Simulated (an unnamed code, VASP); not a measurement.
## TiSeS: VASP beside the unnamed code

One calculation is typed for both programs; each brings its own data sets. How far apart do they land? The cell is taken from a series of runs on this material, whose earlier steps may have relaxed, scaled, displaced or heated it; both programs get it as it stands.

Main program and level: unnamed code; plane waves, with VASP 6.6.1 beside it; PBEsol.

**1. The structure**

The cell holds 3 atoms: 1 Ti, 1 S and 1 Se. Its edges and angles: a = 3.478 Å, b = 3.478 Å, c = 30.000 Å, α = 90.0°, β = 90.0°, γ = 120.0°. Vacuum lies along c.

**2. VASP: zone-centre phonons, PBEsol**

Second derivatives magnify differences that forces hide, and they need a tight electronic threshold.

Lines of VASP's logs that name or quote its potential files are left out.

File INCAR:

```
SYSTEM = TiSeS
PREC = Accurate
ENCUT = 500
EDIFF = 1E-08
NELM = 120
ISMEAR = 1
SIGMA = 0.2
LREAL = .FALSE.
ALGO = Normal
GGA = PS
NBANDS = 18
LASPH = .TRUE.
LORBIT = 11
LWAVE = .FALSE.
LCHARG = .FALSE.
ISIF = 2
LDIPOL = .TRUE.
IDIPOL = 3
DIPOL = 0.5 0.5 0.332
LVHAR = .TRUE.
IBRION = 8
GGA_COMPAT = .FALSE.
NELMDL = -8
KPAR = 2
```

File POSCAR:

```
TiSeS
1.0
    3.4781442889      0.0000000000      0.0000000000
   -1.7390721445      3.0121613122      0.0000000000
    0.0000000000      0.0000000000     30.0000000000
Ti S Se
1 1 1
Direct
    0.0000000000      0.0000000000      0.3354017732
    0.3333333333      0.6666666667      0.3790558140
    0.6666666667      0.3333333333      0.2822090794
```

File KPOINTS:

```
Automatic mesh
0
Gamma
15 15 1
0 0 0
```

The projector-augmented-wave data sets are Ti_sv, S and Se (PBE family, release 64).

Started as:

```console
> mpirun -np 2 vasp_std
```

Numbers of over 12 decimals in the logs are rounded to 6 here.

Output:

```text
[banner, memory and clock lines left out]
running    2 mpi-ranks, on    1 nodes
 distrk:  each k-point on    1 cores,    2 groups
 distr:  one band on    1 cores,    1 groups

 POSCAR found type information on POSCAR TiS Se
 POSCAR found :  3 types and       3 ions
|                                                                             |
|               ----> ADVICE to this user running VASP <----                  |
|                                                                             |
|     You enforced a specific xc type in the INCAR file but a different       |
|     [... a line on the potential file left out ...]
|     I HOPE YOU KNOW WHAT YOU ARE DOING!                                     |
|                                                                             |

 LDA part: xc-table for (Slater+PW92), standard interpolation
 POSCAR, INCAR and KPOINTS ok, starting setup
 FFT: planning ... GRIDC
 FFT: planning ... GRID_SOFT
 FFT: planning ... GRID
 WAVECAR not read
 entering main loop
       N       E                     dE             d eps       ncg     rms          rms(c)
DAV:   1     0.172648183699E+03    0.17265E+03   -0.10409E+04  1188   0.969E+02
DAV:   2     0.330896072017E+01   -0.16934E+03   -0.16462E+03  1294   0.238E+02
DAV:   3    -0.225210060502E+02   -0.25830E+02   -0.25740E+02  1700   0.866E+01
DAV:   4    -0.236183501363E+02   -0.10973E+01   -0.10946E+01  1352   0.175E+01
DAV:   5    -0.237071973637E+02   -0.88847E-01   -0.88819E-01  1530   0.395E+00
DAV:   6    -0.237080332068E+02   -0.83584E-03   -0.83580E-03  1380   0.496E-01
DAV:   7    -0.237080661185E+02   -0.32912E-04   -0.32911E-04  1566   0.813E-02
DAV:   8    -0.237080663670E+02   -0.24859E-06   -0.24866E-06  1390   0.851E-03    0.136E+01
DAV:   9    -0.214733755391E+02    0.22347E+01   -0.31728E+01  1236   0.456E+01    0.105E+01
DAV:  10    -0.207313958074E+02    0.74198E+00   -0.22152E+01  1350   0.339E+01    0.589E+00
DAV:  11    -0.202992037481E+02    0.43219E+00   -0.44815E+00  1066   0.167E+01    0.239E+00
DAV:  12    -0.202342390829E+02    0.64965E-01   -0.36410E-01  1118   0.477E+00    0.757E-01
DAV:  13    -0.202306583160E+02    0.35808E-02   -0.18684E-02  1258   0.100E+00    0.456E-01
DAV:  14    -0.202299108583E+02    0.74746E-03   -0.42653E-03  1150   0.424E-01    0.288E-01
[...]
DAV:  27    -0.202291293025E+02   -0.38343E-05   -0.17474E-07  1226   0.236E-03    0.713E-04
DAV:  28    -0.202291305916E+02   -0.12890E-05   -0.36962E-08  1126   0.143E-03    0.495E-04
DAV:  29    -0.202291321887E+02   -0.15971E-05   -0.45997E-08  1060   0.860E-04    0.156E-04
DAV:  30    -0.202291323853E+02   -0.19665E-06   -0.31872E-09   904   0.413E-04    0.169E-04
DAV:  31    -0.202291325738E+02   -0.18842E-06   -0.47055E-10   828   0.161E-04    0.758E-05
DAV:  32    -0.202291326307E+02   -0.56908E-07    0.99079E-11   784   0.895E-05    0.449E-05
DAV:  33    -0.202291326522E+02   -0.21524E-07    0.35219E-10   620   0.675E-05    0.158E-05
DAV:  34    -0.202291326607E+02   -0.84988E-08    0.42790E-10   700   0.524E-05
   1 F= -.20229133E+02 E0= -.20230113E+02  d E =0.294110E-02
 Linear response reoptimize wavefunctions to high precision
DAV:   1    -0.202291326620E+02   -0.13511E-08    0.48738E-10   714   0.235E-05
DAV:   2    -0.202291326620E+02    0.69122E-10    0.50046E-10   646   0.101E-05
 Linear response DOF=           6
 Linear response progress:
  Degree of freedom:   1/  6
       N       E                     dE             d eps       ncg     rms          rms(c)
RMM:   1    -0.713723905926E+00   -0.71372E+00    0.13061E+01  4071   0.134E+02
RMM:   2    -0.686591765558E+00    0.27132E-01   -0.33517E-01  7145   0.470E+00    0.238E-01
RMM:   3    -0.683739824866E+00    0.28519E-02   -0.23950E-02  8217   0.103E+00    0.123E-01
[...]
RMM:  22    -0.770544713915E+00   -0.56785E-08   -0.33211E-07  2501   0.178E-04    0.635E-06
RMM:  23    -0.770544814142E+00   -0.10023E-06   -0.20682E-07  2441   0.140E-04    0.314E-06
RMM:  24    -0.770544916615E+00   -0.10247E-06   -0.18606E-07  2532   0.111E-04    0.196E-06
RMM:  25    -0.770545004074E+00   -0.87459E-07   -0.14253E-07  2513   0.904E-05    0.960E-07
RMM:  26    -0.770545113383E+00   -0.10931E-06   -0.39547E-08  2498   0.754E-05    0.483E-07
RMM:  27    -0.770545165467E+00   -0.52085E-07   -0.78659E-08  2504   0.638E-05    0.102E-06
RMM:  28    -0.770545200003E+00   -0.34535E-07   -0.27148E-08  2413   0.555E-05    0.134E-06
RMM:  29    -0.770545203892E+00   -0.38896E-08   -0.29638E-09  2304   0.484E-05    0.188E-06
 first order change of Fermi-energy   0.13236E+01
 force on displaced ion       1 direction 3 :   0.000  -0.000 -33.636
 Linear response progress:
  Degree of freedom:   3/  6
       N       E                     dE             d eps       ncg     rms          rms(c)
RMM:   1    -0.118105725393E+00   -0.11811E+00   -0.17340E-01 10070   0.201E+00
RMM:   2    -0.997884007512E-01    0.18317E-01   -0.11988E-02  7973   0.642E-01    0.118E-01
RMM:   3    -0.100340265591E+00   -0.55186E-03   -0.14226E-03  8628   0.212E-01    0.540E-02
RMM:   4    -0.100781160553E+00   -0.44089E-03   -0.55901E-04  9797   0.102E-01    0.218E-02
RMM:   5    -0.100966215611E+00   -0.18506E-03   -0.12137E-04 10357   0.468E-02    0.947E-03
[...]
force on displaced ion       2 direction 1 :  -4.879   0.001   0.002
 Linear response progress:
  Degree of freedom:   4/  6
       N       E                     dE             d eps       ncg     rms          rms(c)
RMM:   1    -0.180082943187E+00   -0.18008E+00   -0.26603E-01  2092   0.287E+00
RMM:   2    -0.142217610564E+00    0.37865E-01   -0.26275E-02  1970   0.746E-01    0.286E-01
RMM:   3    -0.140238520837E+00    0.19791E-02   -0.14233E-02  1934   0.611E-01    0.334E-01
RMM:   4    -0.138026681228E+00    0.22118E-02   -0.28327E-03  1738   0.443E-01    0.867E-02
RMM:   5    -0.138040086190E+00   -0.13405E-04   -0.74272E-04  1859   0.180E-01    0.676E-02
RMM:   6    -0.138214274114E+00   -0.17419E-03   -0.33814E-04  2112   0.104E-01    0.252E-02
RMM:   7    -0.138356280167E+00   -0.14201E-03   -0.11951E-04  2374   0.494E-02    0.110E-02
RMM:   8    -0.138452787762E+00   -0.96508E-04   -0.24028E-05  2308   0.242E-02    0.365E-03
RMM:   9    -0.138476832125E+00   -0.24044E-04   -0.74306E-06  2426   0.111E-02    0.262E-03
RMM:  10    -0.138508397890E+00   -0.31566E-04   -0.21312E-05  2264   0.602E-03    0.148E-03
RMM:  11    -0.138549134156E+00   -0.40736E-04   -0.10390E-05  2139   0.487E-03    0.853E-04
RMM:  12    -0.138551511049E+00   -0.23769E-05   -0.86443E-06  2364   0.228E-03    0.407E-04
RMM:  13    -0.138560960486E+00   -0.94494E-05   -0.54041E-06  2154   0.180E-03    0.239E-04
RMM:  14    -0.138563028057E+00   -0.20676E-05   -0.54509E-06  2254   0.116E-03    0.165E-04
[...]
RMM:  22    -0.138559185827E+00    0.93088E-08   -0.14539E-07  2478   0.428E-05    0.338E-06
RMM:  23    -0.138559189746E+00   -0.39189E-08   -0.12982E-07  2477   0.319E-05    0.330E-06
RMM:  24    -0.138559225313E+00   -0.35567E-07   -0.11597E-08  2369   0.283E-05    0.151E-06
RMM:  25    -0.138559254721E+00   -0.29408E-07   -0.54679E-08  2408   0.239E-05    0.142E-06
RMM:  26    -0.138559279413E+00   -0.24692E-07    0.32627E-08  2278   0.221E-05    0.125E-06
RMM:  27    -0.138559301235E+00   -0.21822E-07   -0.24269E-08  2278   0.214E-05    0.264E-07
RMM:  28    -0.138559314270E+00   -0.13035E-07    0.67698E-08  2061   0.207E-05    0.241E-07
RMM:  29    -0.138559320825E+00   -0.65545E-08    0.15502E-08  1994   0.207E-05    0.201E-07
 first order change of Fermi-energy  -0.13161E+01
 force on displaced ion       2 direction 3 :   0.000  -0.000  -3.871
 Linear response progress:
  Degree of freedom:   5/  6
       N       E                     dE             d eps       ncg     rms          rms(c)
RMM:   1    -0.800596783287E-01   -0.80060E-01   -0.19256E-02 10017   0.137E+00
RMM:   2    -0.745190369841E-01    0.55406E-02   -0.51179E-03  7853   0.371E-01    0.718E-02
RMM:   3    -0.748546262128E-01   -0.33559E-03   -0.13577E-03  9313   0.135E-01    0.426E-02
RMM:   4    -0.752551689543E-01   -0.40054E-03   -0.29452E-04  9176   0.775E-02    0.786E-03
RMM:   5    -0.752361266558E-01    0.19042E-04   -0.89079E-05 10040   0.345E-02    0.492E-03
RMM:   6    -0.752369553318E-01   -0.82868E-06   -0.16321E-05  9963   0.154E-02    0.251E-03
RMM:   7    -0.752404142335E-01   -0.34589E-05   -0.14597E-06  9643   0.838E-03    0.218E-03
RMM:   8    -0.752427908622E-01   -0.23766E-05   -0.13846E-06  9569   0.468E-03    0.727E-04
RMM:   9    -0.752445430280E-01   -0.17522E-05    0.18858E-06 10716   0.243E-03    0.224E-04
RMM:  10    -0.752450763889E-01   -0.53336E-06    0.38929E-07 10889   0.113E-03    0.102E-04
RMM:  11    -0.752453829770E-01   -0.30659E-06    0.46602E-07 10964   0.601E-04    0.300E-05
RMM:  12    -0.752453525898E-01    0.30387E-07    0.51256E-08 10989   0.323E-04    0.200E-05
RMM:  13    -0.752453717732E-01   -0.19183E-07   -0.21533E-08 10870   0.187E-04    0.668E-06
RMM:  14    -0.752453586117E-01    0.13161E-07   -0.25897E-09 10950   0.107E-04    0.547E-06
RMM:  15    -0.752453762929E-01   -0.17681E-07   -0.14081E-08 10950   0.657E-05    0.323E-06
RMM:  16    -0.752453823218E-01   -0.60289E-08   -0.18314E-08 11106   0.418E-05    0.204E-06
 first order change of Fermi-energy   0.42504E-03
 force on displaced ion       3 direction 1 :  -2.990  -0.000  -0.002
 Linear response progress:
  Degree of freedom:   6/  6
       N       E                     dE             d eps       ncg     rms          rms(c)
RMM:   1    -0.147868195564E+00   -0.14787E+00   -0.12601E-01  2030   0.252E+00
RMM:   2    -0.119318494232E+00    0.28550E-01   -0.14270E-02  1940   0.614E-01    0.216E-01
RMM:   3    -0.116786409011E+00    0.25321E-02   -0.12089E-02  1943   0.428E-01    0.176E-01
RMM:   4    -0.115506725380E+00    0.12797E-02   -0.15854E-03  1821   0.281E-01    0.999E-02
RMM:   5    -0.115483460182E+00    0.23265E-04   -0.56567E-04  2028   0.148E-01    0.484E-02
RMM:   6    -0.115614046188E+00   -0.13059E-03   -0.21225E-04  2324   0.675E-02    0.255E-02
RMM:   7    -0.115786110241E+00   -0.17206E-03   -0.59363E-05  2322   0.388E-02    0.825E-03
RMM:   8    -0.115861026778E+00   -0.74917E-04   -0.17046E-05  2418   0.186E-02    0.394E-03
RMM:   9    -0.115907573058E+00   -0.46546E-04   -0.52830E-06  2285   0.957E-03    0.279E-03
RMM:  10    -0.115964457424E+00   -0.56884E-04   -0.54533E-06  2069   0.735E-03    0.991E-04
RMM:  11    -0.115971605936E+00   -0.71485E-05   -0.57915E-06  2351   0.350E-03    0.508E-04
RMM:  12    -0.115996636735E+00   -0.25031E-04   -0.27627E-06  2150   0.275E-03    0.403E-04
RMM:  13    -0.116001758471E+00   -0.51217E-05   -0.32318E-06  2171   0.193E-03    0.263E-04
RMM:  14    -0.116002687943E+00   -0.92947E-06   -0.69843E-07  2265   0.119E-03    0.158E-04
RMM:  15    -0.116003161941E+00   -0.47400E-06   -0.10352E-06  2332   0.627E-04    0.134E-04
RMM:  16    -0.116001758544E+00    0.14034E-05   -0.49671E-07  2207   0.529E-04    0.734E-05
RMM:  17    -0.116000367587E+00    0.13910E-05   -0.44133E-07  2338   0.313E-04    0.740E-05
RMM:  18    -0.115999537480E+00    0.83011E-06   -0.22865E-07  2336   0.195E-04    0.158E-05
RMM:  19    -0.115999254279E+00    0.28320E-06   -0.35142E-07  2487   0.112E-04    0.141E-05
RMM:  20    -0.115998914427E+00    0.33985E-06   -0.14808E-07  2345   0.751E-05    0.993E-06
RMM:  21    -0.115998743949E+00    0.17048E-06   -0.91996E-08  2348   0.538E-05    0.616E-06
RMM:  22    -0.115998730966E+00    0.12983E-07   -0.32531E-08  2475   0.351E-05    0.433E-06
RMM:  23    -0.115998738775E+00   -0.78095E-08   -0.76335E-08  2434   0.259E-05    0.104E-06
 first order change of Fermi-energy  -0.43497E+00
 force on displaced ion       3 direction 3 :  -0.000   0.000  -4.061
 Linear response finished
```

OUTCAR, selected parts (step 2):

```text
ion  position               nearest neighbor table
   1  0.000  0.000  0.335-   2 2.40   2 2.40   2 2.40   3 2.56   3 2.56   3 2.56
   2  0.333  0.667  0.379-   1 2.40   1 2.40   1 2.40
   3  0.667  0.333  0.282-   1 2.56   1 2.56   1 2.56

  LATTYP: Found a hexagonal cell.
 ALAT       =     3.4781442889
 C/A-ratio  =     8.6252890933

 Subroutine GETGRP returns: Found  6 space group operations
 (whereof  6 operations were pure point group operations)

The static configuration has the point symmetry C_3v.

 Found     27 irreducible k-points:

   k-points           NKPTS =     27   k-points in BZ     NKDIM =     27   number of bands    NBANDS=     18

   dimension x,y,z NGX =    28 NGY =   28 NGZ =  224
   dimension x,y,z NGXF=    56 NGYF=   56 NGZF=  448

   ENCUT  =  500.0 eV  36.75 Ry    6.06 a.u.   6.34  6.34 54.70*2*pi/ulx,y,z

   NELECT =      24.0000    total number of electrons

 k-points in reciprocal lattice and weights: Automatic mesh
   0.00000000  0.00000000  0.00000000       0.004
   0.06666667 -0.00000000  0.00000000       0.027
   0.13333333  0.00000000  0.00000000       0.027
   0.20000000  0.00000000  0.00000000       0.027
   0.26666667  0.00000000  0.00000000       0.027
   0.33333333  0.00000000  0.00000000       0.027
   0.40000000 -0.00000000  0.00000000       0.027
   0.46666667 -0.00000000  0.00000000       0.027
   0.06666667  0.06666667  0.00000000       0.027
[...]
0.33333333  0.26666667  0.00000000       0.053
   0.33333333  0.33333333  0.00000000       0.009

 dipolmoment           0.000000      0.000000     -0.000857 electrons x Angstroem

 average (electrostatic) potential at core
       1 -84.9400       2 -94.7871       3 -61.1248

  Total       -0.9900919     -0.9900919      0.0445420      0.0000000      0.0000000      0.0000000
  in kB       -5.0470666     -5.0470666      0.2270563      0.0000000      0.0000000      0.0000000
  external PRESSURE =      -3.2890256 kB  Pullay stress =       0.0000000 kB

  energy-cutoff  :      500.00
  volume of cell :      314.30
      direct lattice vectors                 reciprocal lattice vectors
     3.478144289  0.000000000  0.000000000     0.287509636  0.165993766  0.000000000
    -1.739072144  3.012161312  0.000000000     0.000000000  0.331987532  0.000000000
     0.000000000  0.000000000 30.000000000     0.000000000  0.000000000  0.033333333

 POSITION                                       TOTAL-FORCE (eV/Angst)
 -----------------------------------------------------------------------------------
      0.00000      0.00000     10.06205        -0.000000      0.000000      0.005994
     -0.00000      2.00811     11.37167        -0.000000      0.000000      0.018986
      1.73907      1.00405      8.46627         0.000000     -0.000000     -0.024980
 -----------------------------------------------------------------------------------
    total drift:                               -0.000000     -0.000000      0.000554

 Eigenvectors and eigenvalues of the dynamical matrix
 ----------------------------------------------------

   1 f  =   13.598466 THz    85.441684 2PiTHz  453.596014 cm-1    56.238713 meV
             X         Y         Z           dx          dy          dz
      0.000000  0.000000 10.062053    -0.000000   -0.000000    0.966069
     -0.000000  2.008108 11.371674    -0.000000   -0.000000   -0.233763
      1.739072  1.004054  8.466272     0.000000    0.000000   -0.109844

   2 f  =    7.412430 THz    46.573669 2PiTHz  247.252036 cm-1    30.655332 meV
             X         Y         Z           dx          dy          dz
      0.000000  0.000000 10.062053     0.000000    0.000000   -0.102530
     -0.000000  2.008108 11.371674    -0.000000   -0.000000   -0.737426
      1.739072  1.004054  8.466272     0.000000   -0.000000    0.667600

   3 f  =    6.968486 THz    43.784288 2PiTHz  232.443667 cm-1    28.819329 meV
             X         Y         Z           dx          dy          dz
      0.000000  0.000000 10.062053    -0.369448    0.274029   -0.000000
     -0.000000  2.008108 11.371674     0.695623   -0.515961    0.000000
      1.739072  1.004054  8.466272    -0.157203    0.116602    0.000000

   4 f  =    6.968486 THz    43.784288 2PiTHz  232.443667 cm-1    28.819329 meV
             X         Y         Z           dx          dy          dz
      0.000000  0.000000 10.062053     0.274029    0.369448   -0.000000
     -0.000000  2.008108 11.371674    -0.515961   -0.695623    0.000000
      1.739072  1.004054  8.466272     0.116602    0.157203   -0.000000

   5 f  =    3.997802 THz    25.118932 2PiTHz  133.352326 cm-1    16.533574 meV
             X         Y         Z           dx          dy          dz
      0.000000  0.000000 10.062053     0.562154   -0.416957   -0.000000
     -0.000000  2.008108 11.371674     0.175108   -0.129880    0.000000
      1.739072  1.004054  8.466272    -0.546282    0.405185    0.000000

   6 f  =    3.997802 THz    25.118932 2PiTHz  133.352326 cm-1    16.533574 meV
             X         Y         Z           dx          dy          dz
      0.000000  0.000000 10.062053     0.416957    0.562154   -0.000000
     -0.000000  2.008108 11.371674     0.129880    0.175108   -0.000000
      1.739072  1.004054  8.466272    -0.405185   -0.546282    0.000000

   7 f/i=    0.014527 THz     0.091274 2PiTHz    0.484561 cm-1     0.060078 meV
             X         Y         Z           dx          dy          dz
      0.000000  0.000000 10.062053    -0.465614   -0.285919   -0.000000
     -0.000000  2.008108 11.371674    -0.383339   -0.235397   -0.000000
      1.739072  1.004054  8.466272    -0.602020   -0.369682    0.000000

   8 f/i=    0.014527 THz     0.091274 2PiTHz    0.484561 cm-1     0.060078 meV
             X         Y         Z           dx          dy          dz
      0.000000  0.000000 10.062053    -0.285919    0.465614    0.000000
     -0.000000  2.008108 11.371674    -0.235397    0.383339    0.000000
      1.739072  1.004054  8.466272    -0.369682    0.602020    0.000000

   9 f/i=    5.107977 THz    32.094369 2PiTHz  170.383786 cm-1    21.124888 meV
             X         Y         Z           dx          dy          dz
      0.000000  0.000000 10.062053     0.000000   -0.000000    0.237062
     -0.000000  2.008108 11.371674    -0.000000   -0.000000    0.633685
      1.739072  1.004054  8.466272     0.000000   -0.000000    0.736372

 ELASTIC MODULI CONTR FROM IONIC RELAXATION (kBar)
 Direction    XX          YY          ZZ          XY          YZ          ZX
 --------------------------------------------------------------------------------
 XX         -84.9564    -60.9906   -135.9048      0.0000     37.6964     -0.0000
 YY         -60.9906    -84.9564   -135.9048      0.0000    -37.6964      0.0000
 ZZ        -135.9048   -135.9048   -253.1397      0.0000      0.0000     -0.0000
 XY           0.0000      0.0000      0.0000    -11.9829      0.0000     34.3651
 YZ          37.6964    -37.6964      0.0000      0.0000   -135.6404      0.0000
 ZX          -0.0000      0.0000     -0.0000     34.3651      0.0000   -107.7175
 --------------------------------------------------------------------------------

 vacuum level on the upper side and lower side of the slab         2.047         2.062
```

This run has no spin polarisation, so a moment on Ti, if there is one, isn't seen. Energies printed during the response cycles are not total energies of the cell. The PAW data sets were made with PBE, which is usual practice but a small mismatch for other functionals.

**Rerun: the dipole correction in a response run**

The input of VASP's phonon run in step 2 combines linear response (IBRION = 8) with the dipole correction (LDIPOL). VASP doesn't warn of that, but in this version the combination can spoil the modes that move atoms along the normal. The modes show it: a free slab can be moved in any direction at no cost, so three of them must be zero, yet only two lie within 10 cm⁻¹ of zero.

The rerun leaves the dipole correction out. Changes to INCAR:

```diff
-LDIPOL = .TRUE.
-IDIPOL = 3
-DIPOL = 0.5 0.5 0.332
-LVHAR = .TRUE.
```

VASP rounds the bands to 24 for these ranks. The runs of the test:

| run | LDIPOL |
| --- | --- |
| first run | on |
| rerun | off |
| finite displacements | on |

The modes in cm⁻¹, with imaginary ones negative and each column sorted, so that a row need not be the same vibration throughout:

| no. | first run | rerun | finite displacements |
| --- | --- | --- | --- |
| 1 | -170.4 | -0.5 | -0.1 |
| 2 | -0.5 | -0.5 | -0.1 |
| 3 | -0.5 | -0.1 | -0.1 |
| 4 | 133.4 | 133.3 | 132.8 |
| 5 | 133.4 | 133.3 | 132.8 |
| 6 | 232.4 | 232.4 | 232.3 |
| 7 | 232.4 | 232.4 | 232.3 |
| 8 | 247.3 | 242.1 | 242.0 |
| 9 | 453.6 | 353.4 | 353.5 |

Finite displacements (IBRION = 6) are an independent check, and do work with the dipole correction. Row by row, the rerun and that check differ by at most 0.5 cm⁻¹. The first run was on 2 MPI ranks of AMD EPYC 7R43 (Zen 3), shared host. The new runs used another build of VASP 6.6.1, on 16 MPI ranks of AMD EPYC (Zen 4) in a virtual machine, shared host.

Row by row, the first run and the rerun differ most at no. 1 (-170.4 against -0.5 cm⁻¹), no. 8 (247.3 against 242.1 cm⁻¹) and no. 9 (453.6 against 353.4 cm⁻¹). These values supersede the first ones. Other numbers and conclusions above still rest on the first settings, and may be off too.

[end of part 1 of 2]

[Lines on the potential files, build, host, timing and source positions are cut from VASP's logs without a mark.]

[Logs are printed without paths, hosts, clocks, repeated set-up lines and the standing remarks that a program may print on its own settings, such as how far it seeks lower states.]

[Hosts, paths, dates, database ids (printed as entryN), source tags and the programs' standing remarks are cut or masked in the printed files.]

[VASP runs that did not converge can be left out without a line of their own.]
